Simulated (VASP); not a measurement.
# Si3Ge in VASP: further runs, part 2 of 2

VASP 6.6.1. The steps go on from the part before.

### 4 Relaxation of cell and atoms, PBE

This run uses another cell than the first one, of 14.60 Å³/atom, 0.683 times its volume.

INCAR

```
SYSTEM = Si3Ge
PREC = Normal
ENCUT = 520
EDIFF = 1E-4
ISMEAR = 0
SIGMA = 0.15
LREAL = .FALSE.
LASPH = .TRUE.
NELM = 60
ALGO = Fast
ISIF = 3
LWAVE = .FALSE.
LCHARG = .FALSE.
GGA = PE
IBRION = 2
NSW = 24
EDIFFG = -0.08
```

KPOINTS

```
Automatic mesh
0
G
  9 9 3
  0 0 0
```

POSCAR

```
Si3Ge
1.0
    2.7402307200      0.0000000000      0.0000000000
   -1.3701153600      2.3731094200      0.0000000000
    0.0000000000      0.0000000000      8.9836760500
Si Ge
3 1
Direct
    0.6666666700      0.3333333300      0.5000000000
    0.3333333300      0.6666666700      0.2540725200
    0.3333333300      0.6666666700      0.7459274800
    0.6666666700      0.3333333300      0.0000000000
```

Potentials or basis: VASP PAW PBE potentials, release 64 (Si, Ge_d).

Started as:

```console
cat potpaw_PBE.64/Si/POTCAR potpaw_PBE.64/Ge_d/POTCAR > POTCAR
mpirun -np 1 vasp_std > vasp.out
```

OUTCAR:

```text
SYSTEM = Si3Ge
   PREC = Normal
   ENCUT = 520
   EDIFF = 1E-4
   ISMEAR = 0
   LREAL = .FALSE.
   LASPH = .TRUE.
   NELM = 60
   ISIF = 3
   GGA = PE
   IBRION = 2
   NSW = 24
   EDIFFG = -0.08

 ion  position               nearest neighbor table
   1  0.667  0.333  0.500-   2 2.72   3 2.72   2 2.72   3 2.72   2 2.72   3 2.72
   2  0.333  0.667  0.254-   1 2.72   1 2.72   1 2.72   4 2.78   4 2.78   4 2.78
   3  0.333  0.667  0.746-   1 2.72   1 2.72   1 2.72   4 2.78   4 2.78   4 2.78
   4  0.667  0.333  0.000-   2 2.78   3 2.78   2 2.78   3 2.78   2 2.78   3 2.78

  LATTYP: Found a hexagonal cell.
 ALAT       =     2.7402307200
 C/A-ratio  =     3.2784378280

  Lattice vectors:

 A1 = (   2.7402307200,   0.0000000000,   0.0000000000)
 A2 = (  -1.3701153600,   2.3731094200,   0.0000000000)
[... 778 lines left out ...]

  energy  without entropy=      -18.7392657525  energy(sigma->0) =      -18.75110980

[... ionic steps 4 to 7 ...]

--------------------------------------- Ionic step        8  -------------------------------------------

 number of electron      26.0000011 magnetization

------------------------ aborting loop because EDIFF is reached ----------------------------------------
[... 71 lines left out ...]
--------------------------------------- Ionic step       10  -------------------------------------------

 number of electron      26.0000008 magnetization

 Free energy of the ion-electron system (eV)
  ---------------------------------------------------
  ext. energy  EPLUGINS =         0.00000000
  ---------------------------------------------------
  free energy    TOTEN  =       -18.78439039 eV

  energy without entropy =      -18.76019758  energy(sigma->0) =      -18.77229399

 E-fermi :   9.0048     XC(G=0): -11.1593

 val. band max:        8.9878475311   @ k =   0.3333   0.1111   0.3333
 cond. band min:       9.0128852063   @ k =   0.2222   0.1111   0.3333
 fundamental gap:      0.0250376752
 Fermi energy:         9.0047780488

 k-point     1 :       0.0000    0.0000    0.0000
  band No.  band energies     occupation
      1     -15.9610      2.00000
      2     -15.9427      2.00000
      3     -15.9427      2.00000
      4     -15.8352      2.00000
      5     -15.8352      2.00000
      6      -5.0061      2.00000
[... 500 lines left out ...]
  FREE ENERGIE OF THE ION-ELECTRON SYSTEM (eV)
  ---------------------------------------------------
  free  energy   TOTEN  =       -18.7843903921 eV

  energy  without entropy=      -18.7601975817  energy(sigma->0) =      -18.77229399

 reached required accuracy - stopping structural energy minimisation
```

OSZICAR:

```text
N       E                     dE             d eps       ncg     rms          rms(c)
DAV:   1     0.145797987243E+03    0.14580E+03   -0.12592E+04   836   0.291E+03
DAV:   2    -0.111960778294E+01   -0.14692E+03   -0.14425E+03   864   0.512E+02
DAV:   3    -0.180668616643E+02   -0.16947E+02   -0.16091E+02  1055   0.111E+02
DAV:   4    -0.187144834161E+02   -0.64762E+00   -0.60364E+00  1036   0.194E+01
[... 60 lines left out ...]
       N       E                     dE             d eps       ncg     rms          rms(c)
DAV:   1    -0.187849776896E+02   -0.18193E-02   -0.56145E-02  1141   0.239E+00    0.178E-01
RMM:   2    -0.187845763093E+02    0.40138E-03   -0.27602E-03   919   0.534E-01    0.898E-02
RMM:   3    -0.187844039182E+02    0.17239E-03   -0.53748E-04   862   0.253E-01    0.297E-02
RMM:   4    -0.187843903921E+02    0.13526E-04   -0.10201E-04   490   0.980E-02
  10 F= -.18784390E+02 E0= -.18772294E+02  d E =-.835155E-02
```

CONTCAR:

```text
Si3Ge
   1.00000000000000
     2.7798422819638811   -0.0000000000000000   -0.0000000000000000
    -1.3899211409819405    2.4074140391225063   -0.0000000000000000
     0.0000000000000000   -0.0000000000000000    9.4892787810577524
  Si              Ge
     3     1
Direct
     0.6666666699999979    0.3333333300000021    0.5000000000000000
     0.3333333300000021    0.6666666699999979    0.2618505652685790
     0.3333333300000021    0.6666666699999979    0.7381494347314209
     0.6666666699999979    0.3333333300000021    0.0000000000000000

  0.00000000E+00  0.00000000E+00  0.00000000E+00
  0.00000000E+00  0.00000000E+00  0.00000000E+00
  0.00000000E+00  0.00000000E+00  0.00000000E+00
  0.00000000E+00  0.00000000E+00  0.00000000E+00
```

Wall time 28 s (1 thread of Intel Xeon 6975P-C (Granite Rapids), shared host); peak memory 0.15 GiB.

What came out:

| Property | Result |
| --- | --- |
| Free energy | -18.7844 eV |
| Relaxed volume | 15.88 Å³/atom |
| Relaxed cell | a = 2.780 Å, b = 2.780 Å, c = 9.489 Å, α = 90.00°, β = 90.00°, γ = 120.00° |
| Space group after relaxing (to 0.05 Å) | P-6m2 (No. 187) |
| Energy gained by relaxing | 38.0 meV/atom |
| Ionic steps | 10 |
| Pressure after relaxing | -0.6 GPa |
| Largest force after relaxing | 0.066 eV/Å |

Forces on the atoms (eV/Å):
```
Si   0.000  0.000  0.000
Si   0.000  0.000  0.066
Si   0.000  0.000 -0.066
Ge   0.000  0.000  0.000
```

Step by step:
```
step  energy change (eV)  largest force (eV/Å)  pressure (GPa)  volume (Å³)
   1              0.0000                0.3956            7.46        58.42
   2             -0.1275                0.2749           -1.57        64.34
   3             -0.1305                0.2833            0.20        63.36
   4             -0.1303                0.2794           -2.24        63.76
   5             -0.1306                0.2809            0.28        63.49
   6             -0.1305                0.2804           -1.16        63.62
   7             -0.1405                0.2321           -0.17        63.32
   8             -0.1436                0.2064            0.46        63.09
   9             -0.1506                0.1076           -0.89        63.38
  10             -0.1519                0.0663           -0.62        63.50
```

Final structure:
```
CELL_PARAMETERS angstrom
2.77984 0.00000 0.00000
-1.38992 2.40741 0.00000
0.00000 0.00000 9.48928
ATOMIC_POSITIONS crystal
Si 0.66667 0.33333 0.50000
Si 0.33333 0.66667 0.26185
Si 0.33333 0.66667 0.73815
Ge 0.66667 0.33333 0.00000
```

Caveat: the bands computed are all filled at some k points, so no gap is given; the relaxation stopped at a loose force limit of 0.08 eV/Å, so its end isn't a converged minimum.

A closer look at the VASP input:

The output of one of the VASP runs behind these results (Si3Ge, PBE, 9×9×3 mesh) holds a warning:

```
Your highest band is occupied at some k-points! Unless you are
performing a calculation for an insulator or semiconductor, without
unoccupied bands, you have included TOO FEW BANDS!! Please increase
the parameter NBANDS in file INCAR to ensure that the highest band
is unoccupied at all k-points. It is always recommended to include
a few unoccupied bands to accelerate the convergence of
molecular-dynamics runs (even for insulators or semiconductors),
since the presence of unoccupied bands improves wavefunction
prediction and helps to suppress 'band-crossings'.
```

With 17 bands the highest one wasn't always empty. A run without an empty band can't tell whether further states should be occupied, and if they should, its results are off.

The run was repeated with this line in the INCAR, and nothing else changed:

```
NBANDS = 24
```

The warning no longer appears.

|  | first run | second run |
| --- | --- | --- |
| energy per atom, σ → 0 (eV) | -4.6931 | -4.6929 |
| relaxed volume per atom (Å³) | 15.88 | 15.74 |
| relaxed length of the first cell vector (Å) | 2.780 | 2.777 |
| relaxed length of the third cell vector (Å) | 9.489 | 9.429 |

The relaxed cell differs a little between the runs, which may also reflect where each relaxation stopped.

Both runs used VASP 6.6.1, the later one in a build with local bug fixes that don't change this comparison. The second took 35 s on one core of an Intel Xeon 6975P-C, on a shared host.
